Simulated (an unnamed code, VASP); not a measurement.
## SiC (Moissanite 3C) in two plane-wave programs

Aim: how closely do two programs agree when they are given the same cell, functional and k mesh? The cell is taken from a series of runs on this material, whose earlier steps may have relaxed, scaled, displaced or heated it; both programs get it as it stands.

Main program and level: unnamed code; plane waves, with VASP 6.6.1 beside it; G0W0 gap at PBE0 form with 30 % exact exchange.

### 1. Starting point

Symmetry: F-43m, No. 216, cubic system. The conventional cell has a = 4.358 Å, b = 4.358 Å, c = 4.358 Å, α = 90.00°, β = 90.00°, γ = 90.00°. Nearest to Si lie 4 C at 1.89 Å. C has 4 Si at 1.89 Å nearest. Farther neighbours are not listed.

### 2. The unnamed code: G0W0 gap, PBE0 form with 30 % exact exchange

The unnamed code runs on its PAW soft_1 files.

Quasiparticle shifts depend on high empty states and on the cores, so they are the hardest test of two PAW sets.

Contents of input.yaml:

```yaml
crystal:
  lattice:
    - [0.0, 2.179, 2.179]
    - [2.179, 0.0, 2.179]
    - [2.179, 2.179, 0.0]
  atoms:
    - { symbol: Si, position: [0.0, 0.0, 0.0] }
    - { symbol: C, position: [0.25, 0.25, 0.25] }
kpoints:
  mp_grid: { grid: [8, 8, 8] }
hamiltonian:
  xc: { exchange: pbe, correlation: pbe, exx: { coeff: 0.3 } }
  pseudopotentials: { kind: paw, paw: { folder: soft_1 } }
scf:
  occupations: { method: fixed }
gw:
  n_empty_bands: 86
  ecut_chi: 150.0
  qp_bands: [v2, c2]
  qp_kpoints: band_edges
  screening: { model: contour_deformation }
```

On the command line:

```sh
dft run input.yaml --threads 3 --pin off --max-ram 92160MiB --backend cuda --events-out ev --progress --plain --runs-dir out --devices 1 --max-vram 13GiB
```

Numbers of over 12 decimals in the logs are rounded to 6 here.

Output:

```text
GPUs: using 1 of 1 available (devices: 1).
Engine: dft, x86_64-unknown-linux-gnu
Pseudopotentials: kind: paw
Pseudopotential: Si, paw, valence charge 4, recommended cutoff 420 eV (normal), soft_1/Si.paw
Pseudopotential: C, paw, valence charge 4, recommended cutoff 420 eV (normal), soft_1/C.paw
Functional definition: unnamed
  parameter a_1 = 0.3
  exchange = (1 - a_1)*pbe_x + a_1*exact_x
  correlation = pbe_c
davidson cushion auto → on  (no smearing: the cushion is to keep the highest requested band from converging to the state above it; pin scf.eigensolver.cushion to override)
device memory: the entry about to start is reckoned to put 0.4 GiB on a device that reports 42.0 GiB free (of which the cap on the GPU budget leaves the run 13.0 GiB)
GPU FFT provider: cuFFT
GPU libraries: cuBLAS 13.8.2, cuFFT 12.4.0, cuSOLVER 12.3.4
Crystal: 2 atoms, lattice volume = 20.692 Å³
Basis set: ecut = 420 eV, 411 PW (Γ)
Bands: 8, of which v1, the nominal top of the filled ones, is band 4 counted from 1 (3 counted from 0)
Symmetry: 24 space group operations
Space group: F-43m (ITA 216), of the structure as read, at distance tolerance 2.7e-5 Å
k-points: 29 of 512 (time reversal used)
Non-local potential: Si, projectors of the file, l = 0: 2, l = 1: 2, l = 2: 1
Non-local potential: C, projectors of the file, l = 0: 2, l = 1: 2, l = 2: 1
PAW form: soft (Blöchl's): semilocal exchange-correlation on the pseudo side does not see the compensation charge
PAW frozen core: Si, regenerated for the run's functional, and the local potential with it (the file was generated under x = pbe(κ = 0.804, μ = 0.219515), c = pbe(β = 0.066725))
PAW frozen core: C, regenerated for the run's functional, and the local potential with it (the file was generated under x = pbe(κ = 0.804, μ = 0.219515), c = pbe(β = 0.066725))
PAW one-centre angular grid: Si, 110 points (default); XC on 64 Gauss nodes
PAW one-centre angular grid: C, 110 points (default); XC on 64 Gauss nodes
Initial density: superposition of atomic densities (chi_scale 0.1, normalization cell, long waves kept (reshape's long-wave potential 0.00 eV rms))
Initial wavefunctions: pseudopotential atomic-orbital guess
GPU buffer pool allocated for 13824 grid points (all kernels)
GPU transforms: local potential and band sums: pruned to the plane-wave sphere, on 24×24×24
Functional: x = pbe(κ = 0.804, μ = 0.219515), c = pbe(β = 0.066725), warm-up for x = 0.7 pbe(κ = 0.804, μ = 0.219515) + 0.3 exact, c = pbe(β = 0.066725)
SCF iter   1: F=—  HF=-888.656239 eV  |F-HF|=—  |Δ(HF+E_count)|=         —  Δρ=1.39e-1  dr2=4.87e0  ethr=1.00e-1  ⟨swp⟩=4.2  Hψ=915  notcnv=0
preconditioner: auto → none  [insulator: Δε(μ)=3.272 eV  Ē_g=14.748 eV  n_scr=0 (ndim 8)  ℏωp=23.1 eV  f_vac=0.000]
iter 2 solved again at ethr=3.79e-3 eV; its pass at ethr=6.08e-2 eV (dr2=3.03e-1 eV) is discarded
SCF iter   2: F=—  HF=-887.231603 eV  |F-HF|=—  |Δ(HF+E_count)|=    1.42e0  Δρ=4.91e-2  dr2=3.06e-1  ethr=3.79e-3  ⟨swp⟩=2.3  Hψ=1214  notcnv=0
SCF iter   3: F=—  HF=-887.155603 eV  |F-HF|=—  |Δ(HF+E_count)|=   7.60e-2  Δρ=2.00e-2  dr2=4.14e-2  ethr=3.79e-3  ⟨swp⟩=2.0  Hψ=580  notcnv=0
SCF iter   4: F=—  HF=-887.154802 eV  |F-HF|=—  |Δ(HF+E_count)|=   8.01e-4  Δρ=1.61e-3  dr2=6.59e-4  ethr=5.17e-4  ⟨swp⟩=2.5  Hψ=596  notcnv=0
SCF iter   5: F=-887.154771 eV  HF=-887.154769 eV  |F-HF|=1.85e-6  |Δ(HF+E_count)|=   3.34e-5  Δρ=1.36e-4  dr2=1.75e-6  ethr=8.23e-6  ⟨swp⟩=3.7  Hψ=790  notcnv=0
SCF 1 stopped early in 5 iterations: F = -887.154771 eV  dr2 = 1.75e-6
  greatest PAW one-centre occupation: 0.647 electrons in one spin orbital (limit 2), on the C atom at site 1 (counted from 0), in its partial waves of l = 0
device memory: the entry about to start is reckoned to put 1.1 GiB on a device that reports 42.0 GiB free (of which the cap on the GPU budget leaves the run 13.0 GiB)
GPU FFT provider: cuFFT
GPU libraries: cuBLAS 13.8.2, cuFFT 12.4.0, cuSOLVER 12.3.4
Initial density: handed on by an earlier stage of this run
Initial wavefunctions: those handed on with the density
GPU buffer pool allocated for 13824 grid points (all kernels)
GPU transforms: local potential and band sums: pruned to the plane-wave sphere, on 24×24×24
Functional: x = 0.7 pbe(κ = 0.804, μ = 0.219515) + 0.3 exact, c = pbe(β = 0.066725)
Exchange kernel: α = 0.3000, full range, Wigner–Seitz truncation, v(0) = 16722.1931 eV·Å³, q-mesh 8×8×8, nearest image of the exchange supercell L = 24.65 Å, pair-density grid 12×12×12, without the augmentation charges, whose exchange is taken in its separable form by FFT convolution over the k-point mesh (sized by the pseudopotential files, 18×18×18 at the most), smooth part of the exact exchange by density-matrix convolution in up to 1.82 GiB of GPU memory as planned if the GPU has room (build and FFT work areas not counted)
Frozen-core exchange: fock
[...]
Frozen-core exchange: fock
SCF iter   1: F=—  HF=-888.205053 eV  |F-HF|=—  |Δ(HF+E_count)|=         —  Δρ=3.28e-5  dr2=1.10e-7  ethr=9.91e-7  ⟨swp⟩=2.0  Hψ=580  notcnv=0
preconditioner: auto → none  [insulator: Δε(μ)=3.276 eV  Ē_g=17.343 eV  n_scr=0 (ndim 8)  ℏωp=23.1 eV  f_vac=0.000]
iter 2 solved again at ethr=8.09e-11 eV; its pass at ethr=1.07e-9 eV (dr2=6.47e-9 eV) is discarded
[...]
Exchange-term sweep: 24 of 29 (spin, k) points
Exchange-term sweep: 25 of 29 (spin, k) points
Exchange-term sweep: 27 of 29 (spin, k) points
Exchange-term sweep: 28 of 29 (spin, k) points
Exchange-term sweep: 29 of 29 (spin, k) points
G₀W₀ screening: q 1/29
[... further progress lines ...]
hybrid SCF converged: 2 outer / 8 inner (+5 warm-up), last move |dexx| = 1.56e-7 eV, tail = 6.88e-8 eV
Stability not checked: this state was not tested for a lower state beside it, because the functional holds exact exchange (a hybrid, or Hartree-Fock), whose exchange loop this test does not read (fock_operator; see scf.lower_state_search)
Free energy (F): -888.205054 eV
Frozen-core exchange: fock
Harris-Foulkes:  -888.205054 eV  (|F-HF|=4.61e-9)
Internal energy: -888.205054 eV  (E = F + TS)
E sigma→0 (E₀):  -888.205054 eV
Fermi energy:    8.298702 eV
--- Per-component energies (eV) ---
  E_band       = 13.239125
  E_kinetic    = 133.504509
  E_local      = -94.514010  (includes V_loc(G=0)·N_el)
  E_nonlocal   = 43.880676
  E_hartree    = 31.949457
  E_xc         = -77.289604
  E_vxc        = -79.766145  (∫ρ·V_xc dr)
  E_exx        = -22.203321  (= α·E_x^exact, valence–valence)
  E_paw        = -618.660512  (= ΣΔE_a)
  E_vpaw       = -9.357891  (= ΣTr[D̂ρ^β])
  E_aug_tail   = 0.000051  (compensation charges beyond the density's cutoff)
  E_ewald      = -284.783780
  E_core_change = -0.088519  (= ΣΔE_core)
  E_smearing   = -0.000000  (= −TS)
  E_closure    = -0.000000  (closes the sum)
  Σ components = -888.205054   (vs F -888.205054, Δ=0.00e0)
--- Band table (eV; the first three rows and the last of 29) ---
  k-point 0: bands = ["-9.0619", "8.2987", "8.2987", "8.2987", "16.9624", "18.0513"]
  k-point 1: bands = ["-8.7256", "6.6467", "8.0757", "8.0757", "17.1802", "18.4472"]
  k-point 2: bands = ["-7.7428", "3.4704", "7.6210", "7.6210", "16.6464", "18.7128"]
  k-point 28: bands = ["-3.3225", "0.4351", "2.7128", "3.1230", "15.7670", "20.4217"]
  guard bands above this table: 2 of the run's 8 bands. The solve was not asked for them (output.publish_guard_bands: true or output.eigenvalues: true publishes all)
--- G₀W₀: contour deformation, 6 samples at zero and on the imaginary axis and 3 off it, 512 q-points, 86 empty bands' worth ---
  eigenvalues of the whole cell's RPA ε∞ on this k-mesh (on a slab, of 1 + 4πα/V) = 4.9656, 4.9656, 4.9656; static W/v taken at q = 0 is 0.201385
  bands read: the sum over 90 bands ends inside a degenerate multiplet in 5 slots, whose members it reads at an even weight; the widest, k=1: bands 90 to 91 (counted from 1) at 1/2 each
  gw.qp_kpoints: band_edges: 12 of 29 stored k-points solved, in 1 pass; an edge of the gap read off the rows below is read off those points alone
    valence top: of the k-points left out ik 6 came nearest to being solved in a further pass, in band 4 (counted from 1, as in the quasiparticle table): it holds the edge there only if its correction is more favourable than any solved in that band by at least 1.095 eV; those differ by 0.003 eV
    conduction bottom: of the k-points left out ik 18 came nearest to being solved in a further pass, in band 5 (counted from 1, as in the quasiparticle table): it holds the edge there only if its correction is more favourable than any solved in that band by at least 0.938 eV; those differ by 0.061 eV
    ik  band        ε_KS         Σx   Σc(E_QP)       V_xc       Z   E_QP_lin       E_QP  E_QP is
     0     3      8.2987   -18.3824     1.7257   -16.8721  0.8266     8.5139     8.5141  root
     0     4      8.2987   -18.3824     1.7257   -16.8721  0.8266     8.5139     8.5141  root
     0     5     16.9624    -9.3048    -4.8340   -13.8719  0.8216    16.6960    16.6956  root
     0     6     18.0513    -8.0042    -4.6978   -12.5340  0.8341    17.8835    17.8833  root
     1     3      8.0757   -18.3990     1.7656   -16.8483  0.8261     8.2905     8.2907  root
     1     4      8.0757   -18.3990     1.7656   -16.8483  0.8261     8.2905     8.2907  root
     1     5     17.1802    -8.6853    -4.7359   -13.1829  0.8278    16.9422    16.9418  root
     1     6     18.4472    -7.9168    -4.8032   -12.5398  0.8307    18.2672    18.2670  root
     2     3      7.6210   -18.4835     1.8626   -16.8355  0.8247     7.8354     7.8356  root
     2     4      7.6210   -18.4835     1.8626   -16.8355  0.8247     7.8354     7.8356  root
     2     5     16.6464    -8.6606    -4.5790   -13.0243  0.8341    16.4314    16.4311  root
     2     6     18.7128    -7.3554    -4.8790   -12.0291  0.8289    18.5077    18.5074  root
     3     3      7.2509   -18.5933     1.9511   -16.8559  0.8234     7.4644     7.4647  root
     3     4      7.2509   -18.5933     1.9511   -16.8559  0.8234     7.4644     7.4647  root
     3     5     16.2068    -8.8607    -4.4958   -13.1478  0.8363    15.9983    15.9981  root
     3     6     18.2157    -6.8134    -4.7611   -11.3610  0.8337    18.0024    18.0021  root
     4     3      7.1156   -18.6420     1.9851   -16.8705  0.8229     7.3290     7.3293  root
     4     4      7.1156   -18.6420     1.9851   -16.8705  0.8229     7.3290     7.3293  root
     4     5     16.0571    -8.9525    -4.4688   -13.2152  0.8368    15.8512    15.8509  root
     4     6     17.9311    -6.6845    -4.7013   -11.1725  0.8360    17.7181    17.7177  root
     5     3      7.5235   -18.3085     1.8636   -16.6583  0.8247     7.7367     7.7369  root
     5     4      7.5235   -18.3085     1.8636   -16.6583  0.8247     7.7367     7.7369  root
     5     5     16.8063    -7.8129    -4.5488   -12.1455  0.8367    16.5904    16.5901  root
     5     6     18.0657    -9.0543    -4.9590   -13.7908  0.8190    17.8435    17.8431  root
[...]
17     3      5.0959   -18.5241     2.4004   -16.3376  0.8145     5.3096     5.3099  root
    17     4      5.0959   -18.5241     2.4004   -16.3376  0.8145     5.3096     5.3099  root
    17     5     12.3709    -6.9183    -3.9055   -10.5928  0.8491    12.1400    12.1398  root
    17     6     15.2970    -7.1688    -4.2097   -11.1786  0.8500    15.0971    15.0969  root
    20     3      4.7274   -18.5809     2.4830   -16.3126  0.8125     4.9418     4.9421  root
    20     4      4.7274   -18.5809     2.4830   -16.3126  0.8125     4.9418     4.9421  root
    20     5     11.5740    -6.9405    -3.7605   -10.4735  0.8505    11.3467    11.3465  root
    20     6     14.7660    -7.3148    -4.1316   -11.2464  0.8515    14.5661    14.5659  root
```

The job ended after 42 s (1 × NVIDIA H100 80GB HBM3 (shared by up to 6 runs) with 3 threads of AMD EPYC 7R13 (Zen 3), shared host; peak memory 1.3 GiB).

### Correction: the share of exact exchange, and the frequency grid

The input and log of the run discussed here aren't shown above.

The two programs did not start from the same functional. The comparison was meant to have 30 % exact exchange, as the headings say and as the unnamed code was given, but the INCAR of VASP's G0W0 run has AEXX = 0.25. That is a valid input, so VASP had no reason to object, and the first comparison says nothing about the programs. The ground state, the empty bands and the GW step all have to be run again with the right share.

The frequency grid is coarse too. NOMEGA = 64 has to cover frequencies up to 246 eV, and near 10 eV its points are 0.54 eV apart. A coarse grid also brings a wide broadening, because the default CSHIFT goes as OMEGAMAX/NOMEGA, and that shifts the quasiparticle levels.

The rerun takes more frequencies, sets the end of the grid's dense part (OMEGAMAX), and fixes CSHIFT so that grid and broadening can be tested one at a time. After a fresh ground state and empty bands, the GW step runs with these changes:

```diff
-AEXX = 0.25
+AEXX = 0.3
-NOMEGA = 64
+NOMEGA = 384
+MAXMEM = 1400
+OMEGAMAX = 30
+CSHIFT = 0.2
```

MAXMEM only caps each rank's memory. All runs of the test:

| run | NOMEGA | OMEGAMAX (eV) | CSHIFT (eV) | spacing near 10 eV (eV) | gap (eV) |
| --- | --- | --- | --- | --- | --- |
| first run | 64 | default | default | 0.54 | 2.726 |
| with AEXX mended | 64 | default | default | 0.55 | 2.834 |
| test | 192 | 30 | 0.4 | 0.30 | 2.832 |
| test | 192 | 30 | 0.2 | 0.30 | 2.824 |
| rerun | 384 | 30 | 0.2 | 0.15 | 2.824 |

Doubling the grid from 192 to 384 points moves the gap by under 1 meV. Halving the broadening from 0.4 to 0.2 eV moves it by 8 meV. That leaves about 0.02 eV of doubt from the frequency integration. The first run was on 8 MPI ranks of Intel Xeon Platinum 8375C at 2.90GHz (Ice Lake), shared host. The new runs used another build of VASP 6.6.1, on 8 MPI ranks of AMD EPYC (Zen 4) in a virtual machine, shared host.

The quasiparticle gap on this mesh is 2.82 eV, not 2.73 eV: the first set-up put it 0.10 eV (3 %) too low. Convergence in the bands, the response cutoff and the k mesh is a separate matter, which this test doesn't settle.

(Part 1 of 2 ends here.)

[Lines on the potential files, build, host, timing and source positions are cut from VASP's logs without a mark.]

[Logs are printed without paths, hosts, clocks, repeated set-up lines and the standing remarks that a program may print on its own settings, such as how far it seeks lower states.]

[Hosts, paths, dates, database ids (printed as entryN), source tags and the programs' standing remarks are cut or masked in the printed files.]
